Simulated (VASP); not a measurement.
**GaAs: G0W0 quasiparticle levels with PBE**

Crystal: GaAs.

```
CELL_PARAMETERS angstrom
0.00000 2.83309 2.83309
2.83309 0.00000 2.83309
2.83309 2.83309 0.00000
ATOMIC_POSITIONS crystal
Ga 0.00000 0.00000 0.00000
As 0.25000 0.25000 0.25000
```

```
Program                         : VASP 6.6.1
Task                            : G0W0 quasiparticle levels
Functional                      : PBE
Potentials or basis             : VASP PAW PBE potentials, release 64 (Ga_d_GW, As_GW)
Cutoff                          : 500 eV
k mesh                          : 4 × 4 × 4
Occupations                     : gaussian, width 0.01 eV
Spin                            : no spin polarisation
Dipole correction               : no
GW scheme                       : G0W0
GW iterations                   : 1
Cutoff of the response function : 80
Frequency points                : 48
Empty bands                     : 73
Further INCAR settings          : ALGO = EVGW0; EDIFF = 1e-08; NBANDS = 82
```

The band gap on the k mesh, mean-field level is 0.45 eV, direct and the quasiparticle gap is 1.34 eV. The least direct quasiparticle gap is 1.34 eV.

Mean-field levels at points of the mesh, in eV from the valence-band top:
| k point | band 5 | band 6 | band 7 | band 8 | band 9 | band 10 | band 11 | band 12 | band 13 |
| --- | --- | --- | --- | --- | --- | --- | --- | --- | --- |
| (0.00, 0.00, 0.00) | -14.77 | -12.68 | 0.00 | 0.00 | 0.00 | 0.45 | 3.69 | 3.69 | 3.69 |
| (0.50, 0.00, 0.00) | -14.77 | -10.93 | -6.62 | -1.14 | -1.14 | 0.96 | 4.60 | 4.60 | 7.73 |
| (0.50, 0.50, 0.00) | -14.76 | -10.20 | -6.81 | -2.67 | -2.67 | 1.45 | 1.64 | 10.09 | 10.09 |

Run time: 2.8 min on 1 thread of Intel Xeon 6975P-C (shared host), peak memory 0.44 GiB.

Caveat: the k points lie up to 0.48 Å⁻¹ apart; screening cutoff and mesh are small and nothing is extrapolated, so the quasiparticle values aren't converged.

Checking the settings:

The output of the VASP run above holds a warning:

```
Automatic setting of frequency mesh for GW failed. Frequency mesh
properly not suitable for determining QP energies. Consider
increasing number of kpoints.
```

The frequency grid, with NOMEGA = 48 and OMEGAMAX left to VASP, is too coarse for a Kohn–Sham gap of 0.45 eV. The warning speaks of k-points, but it appears when OMEGAMAX/NOMEGA is more than about half the Kohn–Sham gap, and a denser frequency grid ends it on the same k mesh.

So the calculation was run again with these lines in the INCAR, all else as before:

```
NOMEGA = 144
OMEGAMAX = 30
```

The warning no longer appears. A third run, with NOMEGA = 240, tests whether that is enough.

|  | first run | second run | third run |
| --- | --- | --- | --- |
| quasiparticle gap (eV) | 1.34 | 1.34 | 1.32 |

Here the coarse grid did little harm: the three gaps lie within 0.02 eV. That could only be known by checking. The k mesh, the bands and the response cutoff are unchanged, so this says nothing about their convergence.

All runs used VASP 6.6.1, the later ones in a build with local bug fixes that don't change this comparison. The second took 76 s on one core of an Intel Xeon 6975P-C, on a shared host.

Command line:

```sh
cat potpaw_PBE.64/Ga_d_GW/POTCAR potpaw_PBE.64/As_GW/POTCAR > POTCAR
cp INCAR.step1 INCAR
mpirun -np 1 vasp_std > vasp.out
cp INCAR.step2 INCAR
mpirun -np 1 vasp_std > vasp.out
cp INCAR.step3 INCAR
mpirun -np 1 vasp_std > vasp.out
```
